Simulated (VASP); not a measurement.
# GW-BSE spectrum of HgS, part 2 of 3

Aim: the optical spectrum of HgS with the electron-hole interaction. The cell has space group P3_221, a computed entry that need not be the common form of this compound. The start is a computed cell from the Materials Project.

VASP 6.6.1, plane waves and PAW; the level of theory is named at each step.

So far. Step 2 (Ground state): The cell has a gap of 1.67 eV on mesh and path. Spin-orbit coupling is left out, which can shift or reorder these edges. Forces of up to 0.054 eV/Å remain in these settings. Step 3 (Empty bands): WAVECAR now holds 384 bands for 78 electrons. Its independent-particle dielectric tensor has xx, yy, zz = 7.0, 7.0, 8.8 on this mesh.

## Step 4: G0W0

This step: G0W0 on PBE; plane waves and PAW (Hg_sv_GW, S_GW) (VASP 6.6.1).

One pass of GW corrects the levels to first order, with G and W from the starting orbitals. LWAVE keeps the quasiparticle levels in WAVECAR, and the W files hold the screened interaction for the next step.

File INCAR:

```
SYSTEM = HgS
PREC = Accurate
ENCUT = 330
ISMEAR = 0
SIGMA = 0.01
LREAL = .FALSE.
GGA = PE
NBANDS = 384
ALGO = EVGW0
NELMGW = 1
ENCUTGW = 100
NOMEGA = 48
PRECFOCK = Fast
NBANDSGW = 48
LWAVE = .TRUE.
LCHARG = .FALSE.
```

File POSCAR:

```
HgS
1.0
    4.4307081365      0.0000000000      0.0000000000
   -2.2153540683      3.8371058030      0.0000000000
    0.0000000000      0.0000000000      9.7455910000
Hg S
3 3
Direct
    0.2415500000      0.0000000000      0.6666666700
    0.7584500000      0.7584500000      0.0000000000
    0.0000000000      0.2415500000      0.3333333300
    0.5434880000      0.0000000000      0.1666666700
    0.4565120000      0.4565120000      0.5000000000
    0.0000000000      0.5434880000      0.8333333300
```

File KPOINTS:

```
Automatic mesh
0
Gamma
6 6 2
0 0 0
```

PAW data sets: Hg_sv_GW and S_GW (PBE family, release 64).

On the command line:

```
$ mpirun -np 8 vasp_std
```

Log:

```text
[banner, memory and clock lines left out]
running    8 mpi-ranks, on    1 nodes
 distrk:  each k-point on    8 cores,    1 groups
 distr:  one band on    1 cores,    8 groups

 POSCAR found type information on POSCAR HgS
 POSCAR found :  2 types and       6 ions
 [... a notice as in an earlier step ...]

|                                                                             |
|           W    W    AA    RRRRR   N    N  II  N    N   GGGG   !!!           |
|           W    W   A  A   R    R  NN   N  II  NN   N  G    G  !!!           |
|           W    W  A    A  R    R  N N  N  II  N N  N  G       !!!           |
|           W WW W  AAAAAA  RRRRR   N  N N  II  N  N N  G  GGG   !            |
|           WW  WW  A    A  R   R   N   NN  II  N   NN  G    G                |
|           W    W  A    A  R    R  N    N  II  N    N   GGGG   !!!           |
|                                                                             |
|     The default for ENCUTGWSOFT is different in this version of VASP.       |
|     please manually set ENCUTGWSOFT =100 in the INCAR file.                 |
|                                                                             |

 LDA part: xc-table for (Slater+PW92), standard interpolation
 found WAVECAR, reading the header
 POSCAR, INCAR and KPOINTS ok, starting setup
 FFT: planning ... GRIDC
 FFT: planning ... GRID_SOFT
 FFT: planning ... GRID
 reading WAVECAR
 the WAVECAR file was read successfully
 initial charge from wavefunction
 available memory per node:     72.28 GB, setting MAXMEM to     74015

 The Fermi energy was updated, please check that it is located mid-gap
 values below the HOMO (VB) or above the LUMO (CB) will cause erroneous energies
 E-fermi :   3.1154

 calculate exact exchange contribution
 the WAVEDER file was read successfully
|                                                                             |
|           W    W    AA    RRRRR   N    N  II  N    N   GGGG   !!!           |
|           W    W   A  A   R    R  NN   N  II  NN   N  G    G  !!!           |
|           W    W  A    A  R    R  N N  N  II  N N  N  G       !!!           |
|           W WW W  AAAAAA  RRRRR   N  N N  II  N  N N  G  GGG   !            |
|           WW  WW  A    A  R   R   N   NN  II  N   NN  G    G                |
|           W    W  A    A  R    R  N    N  II  N    N   GGGG   !!!           |
|                                                                             |
|     Automatic setting of frequency mesh for GW failed. Frequency mesh       |
|     properly not suitable for determining QP energies. Consider             |
|     increasing number of kpoints.                                           |
|                                                                             |

energies w=
    0.000    0.000    1.624    0.000    3.242    0.000    4.848    0.000
    6.437    0.000    8.005    0.000    9.549    0.000   11.067    0.000
   12.558    0.000   14.023    0.000   15.462    0.000   16.878    0.000
[... 3 lines left out ...]
   34.949    0.000   36.514    0.000   38.145    0.000   39.855    0.000
   41.657    0.000   43.570    0.000   45.613    0.000   47.811    0.000
   50.193    0.000   52.796    0.000   55.663    0.000   58.850    0.000
   62.428    0.000   66.490    0.000   71.156    0.000   76.589    0.000
   83.009    0.000   90.731    0.000  100.210    0.000  112.133    0.000
  127.589    0.000  148.412    0.000  177.945    0.000  223.003    0.000
 responsefunction array rank=     400
 LDA part: xc-table for (Slater+PW92), standard interpolation

 min. memory requirement per mpi rank    531.7 MB, per node   4253.2 MB

 allocating   6 responsefunctions rank=   400
 shmem allocating  48 responsefunctions rank=   400
 response function shared by NCSHMEM nodes    1
 Doing            6  frequencies on each core in blocks of           48
NQ=   1    0.0000    0.0000    0.0000,
|.........|.........|.........|.........|.........|.........|.........|.........
 performed       2453000 updates of chi_q(r,r)
[... 50 lines left out ...]
|.........|.........|.........|.........|.........|.........|.........|.........
 performed      49532000 updates of chi_q(r,r)
 total number of BLAS operations      56400.28 Gflops
 resolving degeneracies of screened two electron integrals

 calculate QP shifts <psi_nk| G(iteration)W_0 |psi_nk>: iteration 1
 writing wavefunctions
 entering main loop
```

Run time: 57 min. Hardware: 8 MPI ranks of AMD EPYC 7R43, shared host; peak memory 4.2 GiB; 7.6 h of CPU time.

OUTCAR, selected parts (step 4):

```text
 Found     14 irreducible k-points:

   k-points           NKPTS =     14   k-points in BZ     NKDIM =     72   number of bands    NBANDS=    384

   NELECT =      78.0000    total number of electrons

 E-fermi :   3.1154

 QP shifts <psi_nk| G(iteration)W_0 |psi_nk>: iteration 1
 for sc-GW calculations column KS-energies equals QP-energies in previous step
 and V_xc(KS)=  KS-energies - (<T + V_ion + V_H > + <T+V_H+V_ion>^1  + <V_x>^1)
 k-point   1 :       0.0000    0.0000    0.0000
  band No.  KS-energies  QP-energies   sigma(KS)   V_xc(KS)     V^pw_x(r,r')   Z            occupation Imag(sigma)
    ...
     36       1.0724       0.2432     -14.2025     -13.1506     -15.9682       0.7882       2.0000       0.5328
     37       2.1716       1.2778     -14.7812     -13.6400     -16.9211       0.7832       2.0000       0.5818
     38       2.2613       1.4094     -15.1810     -14.0959     -17.2109       0.7851       2.0000       0.5457
     39       2.2613       1.4094     -15.1810     -14.0959     -17.2109       0.7851       2.0000       0.5457
     40       3.9578       4.6031     -13.4817     -14.2800     -11.1634       0.8083       0.0000      -0.3207
     41       5.7282       6.4402     -10.8017     -11.6691      -7.6423       0.8207       0.0000      -0.4695
     42       5.7282       6.4402     -10.8017     -11.6691      -7.6423       0.8207       0.0000      -0.4695
     43       6.9639       7.8650     -10.5073     -11.5988      -6.8776       0.8255       0.0000      -0.5519
    ...

 k-point   2 :       0.1667   -0.0000    0.0000
  band No.  KS-energies  QP-energies   sigma(KS)   V_xc(KS)     V^pw_x(r,r')   Z            occupation Imag(sigma)
    ...
     36       1.2274       0.4016     -14.7658     -13.7216     -16.4600       0.7909       2.0000       0.5032
     37       1.7874       0.8566     -14.6254     -13.4459     -16.6918       0.7891       2.0000       0.5769
     38       2.0134       1.1128     -14.9142     -13.7688     -17.0112       0.7863       2.0000       0.5710
     39       2.2080       1.3396     -14.9648     -13.8595     -16.9843       0.7857       2.0000       0.5528
     40       4.3221       5.0191     -12.7138     -13.5741     -10.0665       0.8102       0.0000      -0.3610
     41       5.8257       6.7957     -12.2073     -13.4026      -8.8880       0.8115       0.0000      -0.5030
     42       6.0626       7.0018     -12.0124     -13.1680      -8.6648       0.8128       0.0000      -0.5160
     43       6.6042       7.2243      -9.0844      -9.8296      -5.7144       0.8322       0.0000      -0.4893
    ...

 k-point   3 :       0.3333   -0.0000    0.0000
  band No.  KS-energies  QP-energies   sigma(KS)   V_xc(KS)     V^pw_x(r,r')   Z            occupation Imag(sigma)
    ...
     36       0.8615      -0.0177     -14.0967     -12.9837     -15.9361       0.7899       2.0000       0.5599
     37       1.4333       0.4927     -14.6012     -13.4133     -16.6036       0.7918       2.0000       0.5704
     38       1.8246       0.9126     -14.9489     -13.7919     -17.0312       0.7882       2.0000       0.5686
     39       2.0203       1.1188     -14.8621     -13.7183     -16.8772       0.7882       2.0000       0.5598
     40       4.9177       5.7159     -11.9137     -12.8962      -8.9460       0.8124       0.0000      -0.4192
     41       5.3151       6.1484     -11.9227     -12.9465      -8.7669       0.8140       0.0000      -0.4463
     42       5.8864       6.8082     -11.7331     -12.8630      -8.3949       0.8158       0.0000      -0.4930
     43       6.0953       6.6278      -8.9414      -9.5819      -5.7281       0.8313       0.0000      -0.4668
    ...

[... 8 parts as in an earlier step ...]

[... 5 further parts left out ...]
```

Numbers from this step:

| Quantity | Value |
| --- | --- |
| quasiparticle gap on the mesh | 3.191 eV |
| smallest direct quasiparticle gap on the mesh | 3.194 eV |
| gap of the starting orbitals on the mesh | 1.685 eV |

GW takes the gap from 1.685 to 3.191 eV. Spin-orbit coupling is left out. The value holds for 384 bands, ENCUTGW = 100 eV and this mesh, and isn't shown to be converged in them. VASP warns that the automatic setting of its frequency mesh failed and advises more k points, so the value is in doubt.

## Step 5: BSE, Tamm-Dancoff

This step: BSE on G0W0 on PBE; plane waves and PAW (Hg_sv_GW, S_GW) (VASP 6.6.1).

The Bethe-Salpeter equation adds the screened attraction of electron and hole to the quasiparticle pairs; ANTIRES = 0 leaves out the coupling to antiresonant pairs.

File INCAR:

```
SYSTEM = HgS
PREC = Accurate
ENCUT = 330
ISMEAR = 0
SIGMA = 0.01
LREAL = .FALSE.
GGA = PE
NBANDS = 384
ALGO = BSE
NBANDSO = 5
NBANDSV = 5
OMEGAMAX = 25
NEDOS = 1000
CSHIFT = 0.1
PRECFOCK = Fast
LWAVE = .FALSE.
LCHARG = .FALSE.
ENCUTGW = 100
ANTIRES = 0
```

POSCAR is that of step 4.

KPOINTS is that of step 4.

On the command line:

```
$ mpirun -np 8 vasp_std
```

Log:

```text
[banner, memory and clock lines left out]
running    8 mpi-ranks, on    1 nodes
 distrk:  each k-point on    8 cores,    1 groups
 distr:  one band on    1 cores,    8 groups

 POSCAR found type information on POSCAR HgS
 POSCAR found :  2 types and       6 ions
|                                                                             |
|           W    W    AA    RRRRR   N    N  II  N    N   GGGG   !!!           |
|           W    W   A  A   R    R  NN   N  II  NN   N  G    G  !!!           |
|           W    W  A    A  R    R  N N  N  II  N N  N  G       !!!           |
|           W WW W  AAAAAA  RRRRR   N  N N  II  N  N N  G  GGG   !            |
|           WW  WW  A    A  R   R   N   NN  II  N   NN  G    G                |
|           W    W  A    A  R    R  N    N  II  N    N   GGGG   !!!           |
|                                                                             |
|     For optimal performance we recommend to set                             |
|       NCORE = 2 up to number-of-cores-per-socket                            |
|     NCORE specifies how many cores store one orbital (NPAR=cpu/NCORE).      |
|     This setting can greatly improve the performance of VASP for DFT.       |
|     The default, NCORE=1 might be grossly inefficient on modern             |
|     multi-core architectures or massively parallel machines. Do your [...]  |
|     Unfortunately you need to use the default for GW and RPA                |
|     calculations (for HF NCORE is supported but not extensively tested      |
|     yet).                                                                   |
|                                                                             |

|                                                                             |
|           W    W    AA    RRRRR   N    N  II  N    N   GGGG   !!!           |
|           W    W   A  A   R    R  NN   N  II  NN   N  G    G  !!!           |
|           W    W  A    A  R    R  N N  N  II  N N  N  G       !!!           |
|           W WW W  AAAAAA  RRRRR   N  N N  II  N  N N  G  GGG   !            |
|           WW  WW  A    A  R   R   N   NN  II  N   NN  G    G                |
|           W    W  A    A  R    R  N    N  II  N    N   GGGG   !!!           |
|                                                                             |
|     The default for ENCUTGWSOFT is different in this version of VASP.       |
|     please manually set ENCUTGWSOFT =100 in the INCAR file.                 |
|                                                                             |

 LDA part: xc-table for (Slater+PW92), standard interpolation
 found WAVECAR, reading the header
 POSCAR, INCAR and KPOINTS ok, starting setup
 FFT: planning ... GRIDC
 FFT: planning ... GRID_SOFT
 FFT: planning ... GRID
 reading WAVECAR
 the WAVECAR file was read successfully
 initial charge from wavefunction
 available memory per node:     69.61 GB, setting MAXMEM to     71275

 The Fermi energy was updated, please check that it is located mid-gap
 values below the HOMO (VB) or above the LUMO (CB) will cause erroneous energies
 E-fermi :   3.0078

 the WAVEDER file was read successfully
 responsefunction array rank=     400

 min. memory requirement per mpi rank    297.3 MB, per node   2378.8 MB

 Doing            0  frequencies on each core in blocks of            0
 Found all WFULLXXXX.tmp files
 reading now WFULL0001.tmp
 reading now WFULL0002.tmp
 reading now WFULL0003.tmp
 reading now WFULL0004.tmp
 reading now WFULL0005.tmp
 reading now WFULL0006.tmp
 reading now WFULL0007.tmp
 reading now WFULL0008.tmp
 reading now WFULL0009.tmp
 reading now WFULL0010.tmp
 reading now WFULL0011.tmp
 reading now WFULL0012.tmp
 reading now WFULL0013.tmp
 reading now WFULL0014.tmp
 parallelization over k-points
 Using distributed matrix
 Using distributed eigensolver
 allocating two-electron 4 orbital integral table    5    5    5    5
 BSE setting up matrix
 available memory per node:     69.30 GB, setting MAXMEM to     70965
 Calculate matrix elements of the BSE Hamiltonian:
 Workload is divided into blocks of two-electron 4 orbital integrals computed in
  parallel.
 Each block/integral has dimensions  of (   5,   5,   5,   5) orbitals
 Total number of blocks/integrals:                 2628
 Number of spins:                                     1
 Number of kpoints:                                  72
 Spin channel:                                        1
  Number of blocks of unoccupied bands:               1
  Number of blocks of occupied bands:                 1
 Number of rows/columns of blocks:                   72

                                                        Time (sec)
               Integrals                 Ranks       Real         CPU
  [         1 -        576/      2628]     8         7.53        0.00
  [       577 -       1152/      2628]     8        14.91        0.00
  [      1153 -       1728/      2628]     8        21.79        0.00
  [      1729 -       2304/      2628]     8        28.15        0.00
  [      2305 -       2592/      2628]     8        31.38        0.00
  [      2593 -       2628/      2628]     8        32.03        0.00

 BSE redistributing all elements
 BSE diagonalizing matrix PDSYEVX_ZHEEVX_DESC
 BSE calculating oscillator strength
```

It took 41 s on 8 MPI ranks; peak memory 4 GiB.

Parts of OUTCAR (step 5):

```text
   NELECT =      78.0000    total number of electrons

 E-fermi :   3.0078

[... 9 parts as in an earlier step ...]

[... 1 further part left out ...]
```

This step gave:

```yaml
lowest_excitation: 2.845 eV
```

The imaginary dielectric function has structure finer than the step of the table below, so its rows give means over 0.5 eV, whole bins alone (the curve runs from 0 to 25 eV). Peaks (eV: height): xx 4.68: 9.59, 5.13: 10.6, 9.88: 9.27; yy 4.68: 9.59, 5.13: 10.6, 9.83: 9.07; zz 4.25: 17.1, 4.68: 18.6, 5.26: 13.0.

From 5 filled and 5 empty bands alone, without any pair above OMEGAMAX = 25 eV, so strength is missing wherever others contribute; lines are broadened by CSHIFT, which also makes the tail under the first line. Imaginary dielectric function against photon energy; means over each step:

```tsv
photon energy (eV)	xx	yy	zz
0.5	0.0115	0.0115	0.0209
1.0	0.0249	0.0249	0.0455
1.5	0.0431	0.0431	0.0794
2.0	0.0734	0.0733	0.136
2.5	0.173	0.173	0.274
3.0	0.479	0.479	1.01
3.5	1.34	1.33	2.30
4.0	4.34	4.33	11.7
4.5	7.04	7.04	15.5
5.0	8.85	8.85	12.0
5.5	5.85	5.85	8.67
6.0	3.77	3.77	5.45
6.5	3.20	3.20	2.66
7.0	2.67	2.66	1.38
7.5	1.60	1.60	0.765
8.0	0.947	0.950	0.459
8.5	0.468	0.470	0.160
9.0	0.329	0.335	0.0785
9.5	1.22	1.33	0.0529
10.0	4.38	4.27	0.0407
10.5	0.326	0.312	0.0316
11.0	0.105	0.103	0.0256
11.5	0.0564	0.0557	0.0212
12.0	0.0369	0.0366	0.0178
12.5	0.0267	0.0265	0.0151
13.0	0.0205	0.0203	0.0130
13.5	0.0163	0.0163	0.0112
14.0	0.0134	0.0133	0.00982
14.5	0.0112	0.0112	0.00864
15.0	0.00954	0.00950	0.00764
15.5	0.00823	0.00820	0.00683
16.0	0.00716	0.00713	0.00609
16.5	0.00626	0.00624	0.00549
17.0	0.00556	0.00556	0.00494
17.5	0.00494	0.00494	0.00446
18.0	0.00443	0.00443	0.00406
18.5	0.00400	0.00396	0.00371
19.0	0.00361	0.00360	0.00339
19.5	0.00327	0.00327	0.00312
20.0	0.00299	0.00299	0.00286
20.5	0.00272	0.00272	0.00265
21.0	0.00250	0.00250	0.00245
21.5	0.00230	0.00230	0.00226
22.0	0.00214	0.00212	0.00209
22.5	0.00197	0.00195	0.00195
23.0	0.00182	0.00182	0.00182
23.5	0.00169	0.00168	0.00169
24.0	0.00158	0.00158	0.00159
24.5	0.00146	0.00146	0.00149
```

Some of the lowest 40 states alone, with states under 2.5 meV apart joined, scaled to the strongest line shown. Exciton lines, with heights relative to the strongest:

```tsv
position (eV)	lines merged	oscillator strength
2.845	2	13
2.961	1	11
3.276	1	14
3.313	2	13
3.368	2	0.1
3.393	1	0.0
3.537	2	26
3.544	1	17
3.580	1	0.0
3.584	2	6.2
3.745	1	0.0
3.748	2	7.8
3.751	1	11
3.792	2	7.3
3.832	1	0.0
3.836	2	9.0
3.843	3	11
3.870	2	1.8
3.904	1	6.4
3.944	1	0.0
3.994	2	10
4.008	1	100
```

The lowest excitation lies at 2.845 eV, -349 meV against the direct gap of these orbitals, a distance that this coarse mesh makes far too large. Peak heights aren't converged with the mesh, least of all at the onset.

## A fault in the set-up: too few frequencies

Before these numbers are used, one warning in the log of the run of step 4 needs an answer:

```text
|     Automatic setting of frequency mesh for GW failed. Frequency mesh       |
|     properly not suitable for determining QP energies. Consider             |
|     increasing number of kpoints.                                           |
```

The input set NOMEGA = 48 and nothing else about the grid, which reaches 223 eV with a spacing of 1.52 eV near 10 eV. Its first step, 1.62 eV, is too large beside a starting gap of 1.68 eV. The warning suggests more k points, but the grid itself can be refined on the same mesh. A coarse grid also brings a wide broadening, because the default CSHIFT goes as OMEGAMAX/NOMEGA, and that shifts the quasiparticle levels.

The rerun takes more frequencies, sets the end of the grid's dense part (OMEGAMAX), and fixes CSHIFT so that grid and broadening can be tested one at a time. After a fresh ground state and empty bands, the GW step runs with these changes:

```diff
-NOMEGA = 48
+NOMEGA = 384
+MAXMEM = 1400
+OMEGAMAX = 30
+CSHIFT = 0.2
```

MAXMEM only caps each rank's memory. Started by `mpirun -np 32 vasp_std`, it gives these band edges in OUTCAR:

```text
 k-point   8 :       0.0000    0.0000    0.5000
  band No.  KS-energies  QP-energies   sigma(KS)   V_xc(KS)     V^pw_x(r,r')   Z            occupation Imag(sigma)
    ...
     39       2.2731       1.7358     -14.9131     -14.1745     -17.3195       0.7275       2.0000       0.0460
    ...
 k-point   1 :       0.0000    0.0000    0.0000
  band No.  KS-energies  QP-energies   sigma(KS)   V_xc(KS)     V^pw_x(r,r')   Z            occupation Imag(sigma)
    ...
     40       3.9578       4.3817     -13.7288     -14.2800     -11.1634       0.7691       0.0000      -0.0314
```

All runs of the test:

| run | NOMEGA | OMEGAMAX (eV) | CSHIFT (eV) | spacing near 10 eV (eV) | grid warning | gap (eV) | wall time |
| --- | --- | --- | --- | --- | --- | --- | --- |
| first run | 48 | default | default | 1.52 | yes | 3.191 | 57 min |
| the same again | 48 | default | default | 1.52 | yes | 3.191 | 19 min |
| test | 192 | 30 | 0.4 | 0.30 | no | 2.659 | 23 min |
| test | 192 | 30 | 0.2 | 0.30 | no | 2.644 | 21 min |
| rerun | 384 | 30 | 0.2 | 0.15 | no | 2.646 | 22 min |

Doubling the grid from 192 to 384 points moves the gap by 2 meV, and the warning is gone. Halving the broadening from 0.4 to 0.2 eV moves it by 15 meV. The rerun is thus converged in the frequency integration to about 0.02 eV. The first run was on 8 MPI ranks of AMD EPYC 7R43 (Zen 3), shared host. The new runs used another build of VASP 6.6.1, on 32 MPI ranks of AMD EPYC (Zen 4) in a virtual machine, shared host.

The Bethe-Salpeter steps read the quasiparticle levels and the screening, so they were run again on the new ones:

| step | lowest excitation, first (eV) | rerun (eV) | below the direct gap, first (eV) | below it, rerun (eV) | wall time |
| --- | --- | --- | --- | --- | --- |
| BSE, Tamm-Dancoff | 2.845 | 2.369 | 0.349 | 0.281 | 41 s → 15 s |

The quasiparticle gap on this mesh is 2.65 eV, not 3.19 eV: the first grid put it 0.54 eV (21 %) too high. The GW correction to the starting gap is +0.96 eV in place of +1.51 eV. The smallest direct gap goes from 3.19 to 2.65 eV. Anything else that rests on VASP's first quasiparticle levels still carries the first grid's error. Convergence in the bands, the response cutoff and the k mesh is a separate matter, which this test doesn't settle.

(Part 2 of 3 ends here.)

[Lines on the potential files, build, host, timing and source positions are cut from VASP's logs without a mark.]

[Logs are printed without paths, hosts, clocks, repeated set-up lines and the standing remarks that a program may print on its own settings, such as how far it seeks lower states.]

[Hosts, paths, dates, database ids (printed as entryN), source tags and the programs' standing remarks are cut or masked in the printed files.]

[Pressures printed for these runs are not shown converged in the cutoff: they can be off by several GPa and have the wrong sign.]

[In band tables of VASP the shares of atoms and orbitals are scaled to a sum of 1 inside the atoms' spheres.]
